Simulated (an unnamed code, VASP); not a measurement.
# Ni (Ni(100) film of 2 layers): VASP beside the unnamed code

Aim: how closely do two programs agree when they are given the same cell, functional and k mesh? The cell is taken from a series of runs on this material, whose earlier steps may have relaxed, scaled, displaced or heated it; both programs get it as it stands. Other levels of theory on this material are compared in a session of their own.

Method: plane waves, with VASP 6.6.1 beside it; zone-centre phonons at PBEsol, in the unnamed code.

### 1. Starting point

The cell holds 2 atoms: 2 Ni. Cell: a = 2.350 Å, b = 2.350 Å, c = 27.320 Å, α = 90.0°, β = 90.0°, γ = 90.0°. It derives from Ni. Vacuum lies along c.

Structure file:

```cif
data_structure
_symmetry_space_group_name_H-M 'P 1'
_symmetry_Int_Tables_number 1
_cell_length_a 2.3500
_cell_length_b 2.3500
_cell_length_c 27.3200
_cell_angle_alpha 90.000
_cell_angle_beta 90.000
_cell_angle_gamma 90.000
_cell_volume 150.88
loop_
_atom_site_label
_atom_site_type_symbol
_atom_site_fract_x
_atom_site_fract_y
_atom_site_fract_z
_atom_site_occupancy
Ni1 Ni 0.00000 0.00000 0.20218 1
Ni2 Ni 0.50000 0.50000 0.26488 1
```

### 2. The unnamed code: zone-centre phonons, PBEsol

The unnamed code runs on its default PAW (the set named soft_2) files.

Second derivatives magnify differences that forces hide, and they need a tight electronic threshold.

The input, input.yaml:

```yaml
crystal:
  lattice:
    - [2.3500444385, 0.0, 0.0]
    - [0.0, 2.3500444385, 0.0]
    - [0.0, 0.0, 27.3200001408]
  atoms:
    - { symbol: Ni, position: [0.0, 0.0, 0.2021776894], spin: 0.78 }
    - { symbol: Ni, position: [0.5, 0.5, 0.2648794092], spin: 0.78 }
  periodic: [true, true, false]
kpoints:
  mp_grid: { grid: [6, 6, 1] }
hamiltonian:
  xc: pbesol
scf:
  occupations: { method: gaussian, width: 0.15 }
output:
  eigenvalues: true
  populations: true
magnetization:
  spin_polarized: true
phonons:
  method: dfpt
  qmesh: [2, 2, 1]
  temperatures: { t_max: 1000, t_step: 50 }
  qpath:
    path: [[0.0, 0.0, 0.0], [0.0, 0.5, 0.0], [0.5, 0.5, 0.0], [0.0, 0.0, 0.0]]
    npoints: 10
```

Launch:

```bash
> dft run input.yaml --threads 4 --pin off --max-ram 16384MiB --backend cpu --events-out ev --progress --plain --runs-dir out
```

Numbers of over 12 decimals in the logs are rounded to 6 here.

Output:

```text
Warning: crystal.symmetry: narrowed to the stabiliser of the run's FFT grids — unitary ops 16 → 8. A phonons.method: dfpt run fills in the rows of the dynamical matrix that it does not solve by its symmetry operations, which is exact only for operations that map its FFT grids onto themselves: filled in by any other, the frequencies could depend on the order in which like atoms are typed, or, by more than the grids' own error, on where the crystal sits among the grids' points. Excluded: 8 operations. The run can therefore solve more perturbations, solve them on more k-points, or both, and cost more. [rest of the remark cut]
Engine: dft, aarch64-unknown-linux-gnu
Pseudopotentials: kind: paw
Pseudopotential: Ni, paw, valence charge 18, recommended cutoff 420 eV (normal), Ni.paw
Functional definition: PBEsol
  exchange = pbesol_x
  correlation = pbesol_c
Crystal: 2 atoms, lattice volume = 150.880 Å³
Basis set: ecut = 420 eV, 2927 PW (Γ), exchange–correlation on 32×32×384 points (8 copies of the dense FFT grid, shifted against one another)
Bands: 23, of which v1, the nominal top of the filled ones, is band 18 counted from 1 (17 counted from 0)
Symmetry: 16 space group operations
Space group: P4/nmm (ITA 129), of the structure as read, at distance tolerance 5.3e-5 Å
Magnetic group: BNS 129.411 (UNI 1071), of the structure as read, at distance tolerance 5.3e-5 Å
k-points: 10 of 36
Non-local potential: Ni, projectors of the file, l = 0: 3, l = 1: 2, l = 2: 3, l = 3: 1
PAW form: soft (Blöchl's): semilocal exchange-correlation on the pseudo side does not see the compensation charge
PAW frozen core: Ni, regenerated for the run's functional, and the local potential with it (the file was generated under x = pbe(κ = 0.804, μ = 0.219515), c = pbe(β = 0.066725))
PAW one-centre angular grid: Ni, 590 points (default); XC on 64 Gauss nodes
Initial density: superposition of atomic densities (neutral atoms: chi_scale 0, normalization atom)
Starting moments: Σ|m| = 1.56 μB on 2 of 2 sites
Initial wavefunctions: pseudopotential atomic-orbital guess
Functional: x = pbesol(κ = 0.804, μ = 0.123457), c = pbesol(β = 0.046)
SCF 1 converged in 10 iterations: F = -11608.106018 eV  dr2 = 2.89e-9
  greatest PAW one-centre occupation: 1.001 electrons in one spin orbital (limit 2), on the Ni atom at site 1 (counted from 0), in its partial waves of l = 1
a single point of the input's cell can leave the moments in the input for a lower state (scf.lower_state_search): this run first made a single point of its cell. This run's own SCFs start from the density of the state that the single point found, with the moments in the input. The single point stayed on the moments in the input.
k-points: 10 of 36 (irreducible under 8 space group operations)
Initial density: read from a saved state, or passed on in memory by an earlier SCF of this step, an earlier step, the calling program or the single point that the run made first
Stability of the state it starts from, as read at its close in the collinear treatment: not read negative (Ritz values of 1 − χ₀K, real part plus size of imaginary part, from 0.83 to 1.1, by its mixing steps under the symmetry group of the SCF that read it); its run was given moments
Starting moments: Σ|m| = 1.56 μB on 2 of 2 sites; this step starts from the density that it was given
iter 1 solved again at ethr=2.89e-6 eV; its pass at ethr=3.10e-3 eV (dr2=1.04e-3 eV) is discarded
SCF iter   1: F=—  HF=-11608.106014 eV  |F-HF|=—  |Δ(HF+E_count)|=         —  Δρ=5.39e-6 (↑1.66e-6 ↓5.39e-6)  dr2=1.73e-8  dr2_m=7.73e-9  M=1.354 μB ∫|m|=1.565 μB  β_m=0.65  ethr=2.89e-6  ⟨swp⟩=4.5  Hψ=4936  notcnv=0
eigensolver tolerance schedule: the retry pair's looser diagonalisation over-reported the residual by 60209.80 of it (diagonalisation noise at an unbounded share of the residual, at the tolerance the schedule requests for it); recorded, not acted on — ethr = c·dr2/N_el stays at c = 1.0e-1
preconditioner: auto → LDOS  [metal: Δε(μ)=0.072 eV  Ē_g=7.226 eV  σ=0.150 eV  W_gap=0.26  n_scr=12 (ndim 8)  ℏωp=13.5 eV  f_vac=0.797  D(μ)=1.95/eV (n_scr^D=12)]
spin=Collinear: LDOS preconditioning applied to the charge; magnetization (m = ρ↑ − ρ↓) channel mixes plain (no charge-response kernel on spin).
SCF iter   2: F=—  HF=-11608.106018 eV  |F-HF|=—  |Δ(HF+E_count)|=   3.28e-6  Δρ=7.60e-6 (↑7.60e-6 ↓5.58e-6)  dr2=1.16e-7  dr2_m=2.31e-9  M=1.354 μB ∫|m|=1.564 μB  β_m=0.30  ethr=4.80e-11  ⟨swp⟩=6.4  Hψ=1935  notcnv=0
SCF iter   3: F=—  HF=-11608.106018 eV  |F-HF|=—  |Δ(HF+E_count)|=   4.28e-8  Δρ=2.97e-6 (↑2.97e-6 ↓1.17e-6)  dr2=7.97e-9  dr2_m=2.85e-9  M=1.354 μB ∫|m|=1.564 μB  β_m=0.65  ethr=4.80e-11  ⟨swp⟩=2.9  Hψ=934  notcnv=0
SCF iter   4: F=—  HF=-11608.106018 eV  |F-HF|=—  |Δ(HF+E_count)|=   1.81e-9  Δρ=2.07e-6 (↑1.09e-6 ↓2.07e-6)  dr2=6.77e-9  dr2_m=3.67e-10  M=1.354 μB ∫|m|=1.564 μB  β_m=0.62  ethr=2.21e-11  ⟨swp⟩=3.0  Hψ=1023  notcnv=0
SCF iter   5: F=—  HF=-11608.106018 eV  |F-HF|=—  |Δ(HF+E_count)|=  9.64e-11  Δρ=1.15e-6 (↑7.03e-7 ↓1.15e-6)  dr2=1.82e-9  dr2_m=7.41e-11  M=1.354 μB ∫|m|=1.564 μB  β_m=0.59  ethr=1.88e-11  ⟨swp⟩=2.6  Hψ=701  notcnv=0
SCF iter   6: F=—  HF=-11608.106018 eV  |F-HF|=—  |Δ(HF+E_count)|=  4.00e-10  Δρ=6.57e-7 (↑4.77e-7 ↓6.57e-7)  dr2=6.49e-10  dr2_m=1.48e-11  M=1.354 μB ∫|m|=1.564 μB  β_m=0.50  ethr=5.05e-12  ⟨swp⟩=2.8  Hψ=788  notcnv=0
SCF iter   7: F=—  HF=-11608.106018 eV  |F-HF|=—  |Δ(HF+E_count)|=  3.33e-10  Δρ=3.05e-7 (↑2.67e-7 ↓3.05e-7)  dr2=1.68e-10  dr2_m=2.88e-12  M=1.354 μB ∫|m|=1.564 μB  β_m=0.42  ethr=1.80e-12  ⟨swp⟩=3.0  Hψ=899  notcnv=0
SCF iter   8: F=—  HF=-11608.106018 eV  |F-HF|=—  |Δ(HF+E_count)|=  1.64e-11  Δρ=2.06e-7 (↑1.65e-7 ↓2.06e-7)  dr2=7.16e-11  dr2_m=1.05e-12  M=1.354 μB ∫|m|=1.564 μB  β_m=0.36  ethr=1.00e-12  ⟨swp⟩=1.6  Hψ=551  notcnv=0
SCF iter   9: F=-11608.106018 eV  HF=-11608.106018 eV  |F-HF|=3.82e-11  |Δ(HF+E_count)|=  6.55e-11  Δρ=5.62e-8 (↑4.59e-8 ↓5.62e-8)  dr2=4.88e-12  dr2_m=1.33e-13  M=1.354 μB ∫|m|=1.564 μB  ethr=1.00e-12  ⟨swp⟩=13.2  Hψ=3752  notcnv=0
SCF 2 converged in 9 iterations: F = -11608.106018 eV  dr2 = 4.88e-12
NSCF: frozen V_eff on 10 k-points
WARN: eigensolver did not converge (σ=↑ k=5): 1 band(s) unlocked after 2 eigensolves, warm-restarted (20 sweeps on the last) at ethr=1.83e-12 eV (storage-precision floor; scheduled 1.00e-12 eV) (lowest unlocked band 22, counted from 0; max residual 9.78e-6 eV among the unlocked bands, 9.78e-6 eV over every band; other slots of this pass that fall short are told together in one closing line; warning suppressed until the next SCF loop or pass starts)
WARN: eigensolver did not converge in 5 slots of this pass, the one above among them; of largest residual over every band (σ=↓ k=2): 1 band(s) unlocked (lowest unlocked band 22, counted from 0; max residual 2.24e-4 eV among the unlocked bands, 2.24e-4 eV over every band); of lowest unlocked band (σ=↑ k=5): band 22
NSCF: frozen V_eff on 16 k-points
DFPT response loops at q = (0, 0, 0) (fractional): preconditioner auto → none (partly filled bands, converged f_vac=0.797); β = 0.30; Anderson in place of MSR1
NSCF: frozen V_eff on 32 k-points
DFPT response loops at q = (0, -0.5, 0) (fractional): mixed as the last ones told, above
NSCF: frozen V_eff on 32 k-points
DFPT response loops at q = (-0.5, -0.5, 0) (fractional): mixed as the last ones told, above
SCF converged after 9 iterations
Magnetization: 1.3541 μB (18.6770 up, 17.3230 down)
Absolute magnetization: 1.5659 μB (∫|ρ↑−ρ↓|, with the PAW one-centre terms)
Spin contamination: 0.0178 ħ² per cell (⟨S²⟩ above its minimum at these occupations)
Per-site moments (μB) at R_I (Å): [(0.725881, 0.969393), (0.725881, 0.969393)]
Free energy (F): -11608.106018 eV
Harris-Foulkes:  -11608.106018 eV  (|F-HF|=3.82e-11)
Internal energy: -11608.084131 eV  (E = F + TS)
E sigma→0 (E₀):  -11608.095074 eV
Entropy (-TS):   -0.021887 eV (-10.943 meV/atom)
Fermi energy:    -5.296495 eV
--- Per-component energies (eV) ---
  E_band       = -1402.507516
  E_kinetic    = 565.598227
  E_local      = -129402.744225  (includes V_loc(G=0)·N_el)
  E_nonlocal   = 1278.339265
  E_hartree    = 63712.884329
  E_xc         = -166.882540
  E_vxc        = -215.870557  (∫ρ·V_xc dr)
  E_paw        = -3193.632547  (= ΣΔE_a)
  E_vpaw       = -1053.599913  (= ΣTr[D̂ρ^β])
  E_aug_tail   = 0.000963  (compensation charges beyond the density's cutoff)
  E_ewald      = 55597.957819
  E_core_change = 0.394578  (= ΣΔE_core)
  E_smearing   = -0.021887  (= −TS)
  E_closure    = 0.000000  (closes the sum)
  Σ components = -11608.106018   (vs F -11608.106018, Δ=0.00e0)
--- Band table (eV; the first three rows and the last of 20) ---
  k-point 0 ↑: bands = [... 14 lower, -6.9147, -6.6551, -6.1114, -5.8238, -5.8238, -5.7206, -4.1054, -0.2554, ... 1 higher]
  k-point 1 ↑: bands = [... 14 lower, -6.9270, -6.5550, -6.4498, -5.9264, -5.7763, -5.7419, -2.6823, 0.4713, ... 1 higher]
  k-point 2 ↑: bands = [... 14 lower, -7.0715, -6.9467, -6.1170, -6.1154, -5.7885, -4.1805, -0.1215, 1.9737, ... 1 higher]
  k-point 9 ↓: bands = [... 14 lower, -5.3515, -5.3515, -4.3962, -4.3962, 0.2673, 0.2673, 5.4816, 5.4816, ... 1 higher]
--- Phonons (Γ-DFPT): 4 representative perturbations + reference (Σ response iterations 38) ---
  ASR residual: 4.033e-5 → 0.000e0 eV/Å²; symmetrization residual: 9.407e-9 eV/Å²
  The last average, over the group as it would stand without the narrowing to the FFT grids, took up to 4.441e-16 eV/Å² of the zone centre's force constants
  ASR residual per site (eV/Å²): 4.03e-5 4.03e-5
  Γ frequencies (cm⁻¹): 0.00 0.00 0.00 190.18 190.18 256.58
--- Phonons (arbitrary-q DFPT): 3 irreducible q on the 2×2×1 mesh ---
  q = [0.0000, 0.0000, 0.0000] (star 1, of the zone-centre solve; hermiticity 2.65e-9, symmetrization 2.90e-13, taken by the last average 1.25e-16): -0.00 -0.00 0.00 190.18 190.18 256.58
  q = [0.0000, -0.5000, 0.0000] (star 2, 6 solved perturbations in 96 linear systems a pass and spin channel, the states on 16 of 36 k-point pairs; hermiticity 1.06e-7, symmetrization 1.60e-13, taken by the last average 5.44e-10): 101.52 101.52 162.61 162.61 304.24 304.24
  q = [-0.5000, -0.5000, 0.0000] (star 1, 4 solved perturbations in 52 linear systems a pass and spin channel, the states on 16 of 36 k-point pairs; hermiticity 7.77e-10, symmetrization 2.15e-10, taken by the last average 1.02e-9): 215.83 215.83 263.96 263.96 299.07 299.07
  sum rule: each row above includes the acoustic sum rule's correction from the zone centre's row sums; it moved no ω² by more than (0.43 cm⁻¹)²
  mesh force constants: q→R imaginary residual 1.58e-17; ASR residual 4.033e-5 → 0.000e0 eV/Å²; symmetrization residual 5.329e-15 eV/Å²
  interpolated dispersion: 31 rows × 6 modes
  density of states and harmonic sums: on the 26×26×1 q-mesh, interpolated from the force constants of a 2×2×1 supercell (no non-analytic term)
  largest difference from the sums on the solved wave vectors: F 1.38e-1 eV, S 2.02e-4 and C_V 6.42e-5 eV/K
  zero-point energy: 0.073437 eV/cell   skipped modes (ω ≤ 0): 3   left out of the sums: 7.40e-4 of the cell's modes: C_V's classical limit lies that fraction below 3 k_B per atom; for a crystal, a wire or a layer, F and S can be off by more, and a phonons.interpolated_qmesh denser along its periods is the remedy for the sampling
--- Löwdin populations: 2 sites ---
  site symbol       q [e]    m [muB]
     0     Ni     17.7952     0.7104
     1     Ni     17.7952     0.7104
  spilling = 0.011377 (of n_electrons = 36.000000)
```

It took 73 s on 4 threads of Arm Neoverse V1, shared host; peak memory 1.4 GiB.

Reading the cycles: dr2 is the Hartree energy of the density residual (eV), the measure of convergence; HF is the Harris–Foulkes estimate of the energy, which meets the free energy F at convergence.

(Continued in part 2 of 2.)

[Lines on the potential files, build, host, timing and source positions are cut from VASP's logs without a mark.]

[Logs are printed without paths, hosts, clocks, repeated set-up lines and the standing remarks that a program may print on its own settings, such as how far it seeks lower states.]

[Hosts, paths, dates, database ids (printed as entryN), source tags and the programs' standing remarks are cut or masked in the printed files.]
